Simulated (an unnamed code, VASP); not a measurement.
**AlN: VASP beside the unnamed code**

Aim: how closely do two programs agree when they are given the same cell, functional and k mesh? The cell is taken from a series of runs on this material, whose earlier steps may have relaxed, scaled, displaced or heated it; both programs get it as it stands.

Program: the unnamed code. Level of theory: plane waves, with VASP 6.6.1 beside it; G0W0 gap at HSE06 form with 10 % exact exchange, screening 0.2078 1/A. Results are calculated unless marked as measured.

### Step 1. Starting point

The structure is hexagonal, space group P6_3mc (No. 186). The conventional cell has a = 3.113 Å, b = 3.113 Å, c = 4.981 Å, α = 90.00°, β = 90.00°, γ = 120.00°. Nearest to Al lie 4 N at 1.89 Å. Nearest to N lie 4 Al at 1.89 Å. Farther neighbours and most contacts between anions are not listed.

### Step 2. The unnamed code: G0W0 gap, HSE06 form with 10 % exact exchange, screening 0.2078 1/A

The unnamed code runs on its PAW soft_1 files.

Quasiparticle shifts depend on high empty states and on the cores, so they are the hardest test of two PAW sets.

Contents of input.yaml:

```yaml
crystal:
  lattice:
    - [3.113, 0.0, 0.0]
    - [-1.5565, 2.695937082, 0.0]
    - [0.0, 0.0, 4.981]
  atoms:
    - { symbol: Al, position: [0.3333333333, 0.6666666667, 0.0] }
    - { symbol: Al, position: [0.6666666667, 0.3333333333, 0.5] }
    - { symbol: "N", position: [0.3333333333, 0.6666666667, 0.38] }
    - { symbol: "N", position: [0.6666666667, 0.3333333333, 0.88] }
kpoints:
  mp_grid: { grid: [9, 9, 4] }
hamiltonian:
  xc:
    exchange: pbe
    correlation: pbe
    exx: { coeff: 0.1, omega: 0.2078 }
  pseudopotentials: { kind: paw, paw: { folder: soft_1 } }
scf:
  occupations: { method: fixed }
gw:
  n_empty_bands: 174
  ecut_chi: 150.0
  qp_bands: [v2, c2]
  qp_kpoints: band_edges
  screening: { model: contour_deformation }
```

Launch:

```sh
dft run input.yaml --threads 3 --pin off --max-ram 92160MiB --backend cuda --events-out ev --progress --plain --runs-dir out --devices 1 --max-vram 13GiB
```

Numbers of over 12 decimals in the logs are rounded to 6 here.

The program printed:

```text
GPUs: using 1 of 1 available (devices: 1).
Engine: dft, x86_64-unknown-linux-gnu
Pseudopotentials: kind: paw
Pseudopotential: Al, paw, valence charge 3, recommended cutoff 420 eV (normal), soft_1/Al.paw
Pseudopotential: N, paw, valence charge 5, recommended cutoff 420 eV (normal), soft_1/N.paw
Functional definition: unnamed
  parameter a_1 = 0.1
  parameter omega_1 = 0.2078/angstrom
  exchange = pbe_x + (-a_1)*pbe_x_sr(omega_1) + a_1*exact_x_sr(omega_1)
  correlation = pbe_c
davidson cushion auto → on  (no smearing: the cushion is to keep the highest requested band from converging to the state above it; pin scf.eigensolver.cushion to override)
device memory: the entry about to start is reckoned to put 0.7 GiB on a device that reports 23.9 GiB free (of which the cap on the GPU budget leaves the run 13.0 GiB)
GPU FFT provider: cuFFT
GPU libraries: cuBLAS 13.8.2, cuFFT 12.4.0, cuSOLVER 12.3.4
Crystal: 4 atoms, lattice volume = 41.803 Å³
Basis set: ecut = 420 eV, 809 PW (Γ)
Bands: 12, of which v1, the nominal top of the filled ones, is band 8 counted from 1 (7 counted from 0)
Symmetry: 12 space group operations
Space group: P63mc (ITA 186), of the structure as read, at distance tolerance 3.5e-5 Å
k-points: 36 of 324 (time reversal used)
Non-local potential: Al, projectors of the file, l = 0: 2, l = 1: 2, l = 2: 1
Non-local potential: N, projectors of the file, l = 0: 2, l = 1: 2, l = 2: 1
PAW form: soft (Blöchl's): semilocal exchange-correlation on the pseudo side does not see the compensation charge
PAW frozen core: Al, regenerated for the run's functional, and the local potential with it (the file was generated under x = pbe(κ = 0.804, μ = 0.219515), c = pbe(β = 0.066725))
PAW frozen core: N, regenerated for the run's functional, and the local potential with it (the file was generated under x = pbe(κ = 0.804, μ = 0.219515), c = pbe(β = 0.066725))
PAW one-centre angular grid: Al, 110 points (default); XC on 64 Gauss nodes
PAW one-centre angular grid: N, 110 points (default); XC on 64 Gauss nodes
Initial density: superposition of atomic densities (chi_scale 0.1, normalization cell, long waves kept (reshape's long-wave potential 0.00 eV rms))
Initial wavefunctions: pseudopotential atomic-orbital guess
GPU buffer pool allocated for 20736 grid points (all kernels)
GPU transforms: local potential and band sums: pruned to the plane-wave sphere, on 24×24×36
Functional: x = pbe(κ = 0.804, μ = 0.219515), c = pbe(β = 0.066725), warm-up for x = pbe(κ = 0.804, μ = 0.219515) + 0.1 (exact − pbe) at short range (hse, ω = 0.2078 Å⁻¹), c = pbe(β = 0.066725)
SCF iter   1: F=—  HF=-1851.403383 eV  |F-HF|=—  |Δ(HF+E_count)|=         —  Δρ=1.39e-1  dr2=9.87e0  ethr=1.00e-1  ⟨swp⟩=4.4  Hψ=1692  notcnv=0
preconditioner: auto → none  [insulator: Δε(μ)=5.475 eV  Ē_g=14.258 eV  n_scr=2 (ndim 8)  ℏωp=23.0 eV  f_vac=0.000]
SCF iter   2: F=—  HF=-1848.914995 eV  |F-HF|=—  |Δ(HF+E_count)|=    2.49e0  Δρ=7.61e-2  dr2=1.44e0  ethr=6.17e-2  ⟨swp⟩=3.0  Hψ=1243  notcnv=0
iter 3 solved again at ethr=7.49e-4 eV; its pass at ethr=8.98e-3 eV (dr2=1.20e-1 eV) is discarded
SCF iter   3: F=—  HF=-1848.518951 eV  |F-HF|=—  |Δ(HF+E_count)|=   3.96e-1  Δρ=2.42e-2  dr2=1.19e-1  ethr=7.49e-4  ⟨swp⟩=2.3  Hψ=2136  notcnv=0  defer=1
SCF iter   4: F=—  HF=-1848.506797 eV  |F-HF|=—  |Δ(HF+E_count)|=   1.22e-2  Δρ=3.56e-3  dr2=2.48e-3  ethr=7.46e-4  ⟨swp⟩=2.0  Hψ=1008  notcnv=0
SCF iter   5: F=-1848.506049 eV  HF=-1848.506221 eV  |F-HF|=1.72e-4  |Δ(HF+E_count)|=   5.76e-4  Δρ=1.23e-3  dr2=2.63e-4  ethr=1.55e-5  ⟨swp⟩=4.1  Hψ=1383  notcnv=0  defer=4
SCF 1 stopped early in 5 iterations: F = -1848.506049 eV  dr2 = 2.63e-4
  greatest PAW one-centre occupation: 0.790 electrons in one spin orbital (limit 2), on the N atom at site 3 (counted from 0), in its partial waves of l = 0
device memory: the entry about to start is reckoned to put 1.5 GiB on a device that reports 22.3 GiB free (of which the cap on the GPU budget leaves the run 13.0 GiB)
GPU FFT provider: cuFFT
GPU libraries: cuBLAS 13.8.2, cuFFT 12.4.0, cuSOLVER 12.3.4
Initial density: handed on by an earlier stage of this run
Initial wavefunctions: those handed on with the density
GPU buffer pool allocated for 20736 grid points (all kernels)
GPU transforms: local potential and band sums: pruned to the plane-wave sphere, on 24×24×36
Functional: x = pbe(κ = 0.804, μ = 0.219515) + 0.1 (exact − pbe) at short range (hse, ω = 0.2078 Å⁻¹), c = pbe(β = 0.066725)
[...]
E sigma→0 (E₀):  -1848.866025 eV
Fermi energy:    6.750429 eV
--- Per-component energies (eV) ---
  E_band       = 21.290658
  E_kinetic    = 313.777414
  E_local      = -420.737105  (includes V_loc(G=0)·N_el)
  E_nonlocal   = 88.260940
  E_hartree    = 155.726928
  E_xc         = -183.260331
  E_vxc        = -197.411755  (∫ρ·V_xc dr)
  E_exx        = -14.309826  (= α·E_x^exact, valence–valence)
  E_paw        = -1196.608347  (= ΣΔE_a)
  E_vpaw       = -45.433895  (= ΣTr[D̂ρ^β])
  E_aug_tail   = 0.001775  (compensation charges beyond the density's cutoff)
  E_ewald      = -591.663270
  E_core_change = -0.054203  (= ΣΔE_core)
  E_smearing   = -0.000000  (= −TS)
  E_closure    = 0.000000  (closes the sum)
  Σ components = -1848.866025   (vs F -1848.866025, Δ=2.27e-13)
--- Band table (eV; the first three rows and the last of 36) ---
  k-point 0: bands = ["-8.9879", "-6.7950", "0.5910", "5.8892", "5.8892", "6.5648", "6.5648", "6.7504", "11.5006", "14.0058"]
  k-point 1: bands = ["-8.7451", "-7.2352", "1.4121", "5.5286", "5.9830", "5.9830", "6.4607", "6.4607", "12.4698", "14.1282"]
  k-point 2: bands = ["-8.0788", "-8.0788", "3.3374", "3.3374", "6.2166", "6.2166", "6.2166", "6.2166", "13.8073", "13.8073"]
  k-point 35: bands = ["-6.3957", "-6.3957", "1.7905", "1.7905", "2.8127", "2.8127", "5.9436", "5.9436", "14.7690", "14.7690"]
  guard bands above this table: 2 of the run's 12 bands. The solve was not asked for them (output.publish_guard_bands: true or output.eigenvalues: true publishes all)
--- G₀W₀: contour deformation, 6 samples at zero and on the imaginary axis and 2 off it, 324 q-points, 174 empty bands' worth ---
  eigenvalues of the whole cell's RPA ε∞ on this k-mesh (on a slab, of 1 + 4πα/V) = 3.8932, 3.8932, 4.0603; static W/v taken at q = 0 is 0.252262
  bands read: the sum over 182 bands ends inside a degenerate multiplet in 1 slot, whose members it reads at an even weight; the widest, k=0: bands 182 to 183 (counted from 1) at 1/2 each
  gw.qp_kpoints: band_edges: 19 of 36 stored k-points solved, in 1 pass; an edge of the gap read off the rows below is read off those points alone
    valence top: of the k-points left out ik 7 came nearest to being solved in a further pass, in band 8 (counted from 1, as in the quasiparticle table): it holds the edge there only if its correction is more favourable than any solved in that band by at least 0.539 eV; those differ by 0.198 eV
    conduction bottom: of the k-points left out ik 25 came nearest to being solved in a further pass, in band 9 (counted from 1, as in the quasiparticle table): it holds the edge there only if its correction is more favourable than any solved in that band by at least 0.909 eV; those differ by 0.358 eV
    ik  band        ε_KS         Σx   Σc(E_QP)       V_xc       Z   E_QP_lin       E_QP  E_QP is
     0     7      6.5648   -21.6920     2.9380   -18.0124  0.7934     5.8188     5.8233  root
     0     8      6.7504   -21.7854     2.9192   -18.1452  0.7931     6.0253     6.0294  root
     0     9     11.5006    -9.6705    -3.8495   -14.1790  0.8268    12.1621    12.1596  root
     0    10     14.0058    -7.8725    -4.3200   -12.9205  0.8330    14.7374    14.7338  root
     1     7      6.4607   -21.6984     2.9718   -17.9730  0.7929     5.7024     5.7070  root
     1     8      6.4607   -21.6984     2.9718   -17.9730  0.7929     5.7024     5.7070  root
     1     9     12.4698    -9.9670    -3.9397   -14.6125  0.8210    13.1787    13.1756  root
     1    10     14.1282    -8.1476    -4.3516   -13.2389  0.8290    14.8717    14.8679  root
     2     7      6.2166   -21.6967     3.0377   -17.8804  0.7919     5.4330     5.4381  root
     2     8      6.2166   -21.6967     3.0377   -17.8804  0.7919     5.4330     5.4381  root
     2     9     13.8073    -9.2307    -4.2885   -14.2781  0.8188    14.5703    14.5662  root
     2    10     13.8073    -9.2307    -4.2885   -14.2781  0.8188    14.5703    14.5662  root
     3     7      6.5362   -21.7514     2.9561   -18.0507  0.7932     5.7871     5.7916  root
     3     8      6.6782   -21.7829     2.9376   -18.1174  0.7928     5.9460     5.9503  root
     3     9     12.1992    -9.9972    -3.8928   -14.5847  0.8221    12.8968    12.8939  root
     3    10     14.6276    -8.0605    -4.4082   -13.2328  0.8283    15.3959    15.3917  root
     4     7      6.2885   -21.5669     3.0021   -17.7923  0.7922     5.5110     5.5160  root
     4     8      6.4003   -21.7144     2.9895   -17.9649  0.7927     5.6356     5.6403  root
     4     9     12.9185    -9.8784    -4.0308   -14.6341  0.8185    13.6468    13.6433  root
     4    10     14.7134    -8.3313    -4.4511   -13.5546  0.8235    15.4900    15.4855  root
     5     7      6.0893   -21.6336     3.0597   -17.7819  0.7915     5.2919     5.2973  root
     5     8      6.0893   -21.6336     3.0597   -17.7819  0.7915     5.2919     5.2973  root
     5     9     14.1641    -9.1756    -4.3622   -14.3040  0.8149    14.9347    14.9303  root
     5    10     14.1641    -9.1756    -4.3622   -14.3040  0.8149    14.9347    14.9303  root
[...]
33     7      4.3069   -20.7739     3.3814   -16.4737  0.7822     3.3788     3.3881  root
    33     8      4.3069   -20.7739     3.3814   -16.4737  0.7822     3.3788     3.3881  root
    33     9     12.3245    -4.8093    -4.0764    -9.2943  0.8426    12.7342    12.7331  root
    33    10     15.7463    -7.5255    -4.7347   -13.0010  0.8045    16.4924    16.4871  root
    35     7      5.9436   -21.7349     3.0982   -17.8374  0.7902     5.1389     5.1444  root
    35     8      5.9436   -21.7349     3.0982   -17.8374  0.7902     5.1389     5.1444  root
    35     9     14.7690    -6.7043    -4.5062   -11.8431  0.8160    15.4051    15.4016  root
    35    10     14.7690    -6.7043    -4.5062   -11.8431  0.8160    15.4051    15.4016  root
```

Elapsed: 63 s, on 1 × NVIDIA H100 80GB HBM3 (shared by up to 6 runs) with 3 threads of AMD EPYC 7R13 (Zen 3), shared host; peak memory 1.7 GiB.

Reading the cycles: dr2 is the Hartree energy of the density residual (eV), the measure of convergence; HF is the Harris–Foulkes estimate of the energy, which meets the free energy F at convergence.

### Correction: the share of exact exchange, and the frequency grid

This part doesn't show the input or log of the run discussed here.

The two programs did not start from the same functional. The comparison was meant to have 10 % exact exchange, as the headings say and as the unnamed code was given, but the INCAR of VASP's G0W0 run has AEXX = 0.25. That is a valid input, so VASP had no reason to object, and the first comparison says nothing about the programs. The ground state, the empty bands and the GW step all have to be run again with the right share.

The frequency grid is coarse too. The input set NOMEGA = 64 and nothing else about the grid, which reaches 227 eV with a spacing of 0.50 eV near 10 eV. Unless CSHIFT is set, fewer frequencies also mean a wider broadening of the response, and a wide broadening shifts the quasiparticle levels.

The cure is more frequencies, with the end of the grid's dense part (OMEGAMAX) set by hand. CSHIFT is fixed as well, or the broadening would change with every grid. After a fresh ground state and empty bands, the GW step runs with these changes:

```diff
-AEXX = 0.25
+AEXX = 0.1
-HFSCREEN = 0.2
+HFSCREEN = 0.2078
-NOMEGA = 64
+NOMEGA = 384
+KPAR = 2
+MAXMEM = 1400
+OMEGAMAX = 30
+CSHIFT = 0.2
```

MAXMEM only caps each rank's memory and KPAR shares the k points among the ranks. Started by `mpirun -np 16 vasp_std`, it gives these band edges in OUTCAR:

```text
 k-point   1 :       0.0000    0.0000    0.0000
  band No.  KS-energies  QP-energies   sigma(KS)   V_xc(KS)     V^pw_x(r,r')   Z            occupation Imag(sigma)
    ...
      8       4.7440       4.1016     -18.0286     -17.2170     -20.8231       0.7916       2.0000       0.0160
      9       9.4909      10.1614     -11.4405     -12.2529      -7.7566       0.8254       0.0000      -0.0364
```

One finer run alone wouldn't show convergence, so it is part of a series:

| run | NOMEGA | OMEGAMAX (eV) | CSHIFT (eV) | spacing near 10 eV (eV) | gap (eV) |
| --- | --- | --- | --- | --- | --- |
| first run | 64 | default | default | 0.50 | 6.453 |
| with AEXX mended | 64 | default | default | 0.47 | 6.072 |
| test | 192 | 30 | 0.4 | 0.30 | 6.067 |
| test | 192 | 30 | 0.2 | 0.30 | 6.060 |
| rerun | 384 | 30 | 0.2 | 0.15 | 6.060 |

Doubling the grid from 192 to 384 points moves the gap by under 1 meV. Halving the broadening from 0.4 to 0.2 eV moves it by 7 meV. The rerun is thus converged in the frequency integration to about 0.02 eV. The first run was on 8 MPI ranks of Intel Xeon Platinum 8375C at 2.90GHz (Ice Lake), shared host. The new runs used another build of VASP 6.6.1, on 16 MPI ranks of AMD EPYC (Zen 3) in a virtual machine, shared host.

The quasiparticle gap on this mesh is 6.06 eV, not 6.45 eV: the first set-up put it 0.39 eV (6 %) too high. Convergence in the bands, the response cutoff and the k mesh is a separate matter, which this test doesn't settle.

[end of part 1 of 2]

[Lines on the potential files, build, host, timing and source positions are cut from VASP's logs without a mark.]

[Logs are printed without paths, hosts, clocks, repeated set-up lines and the standing remarks that a program may print on its own settings, such as how far it seeks lower states.]

[Hosts, paths, dates, database ids (printed as entryN), source tags and the programs' standing remarks are cut or masked in the printed files.]
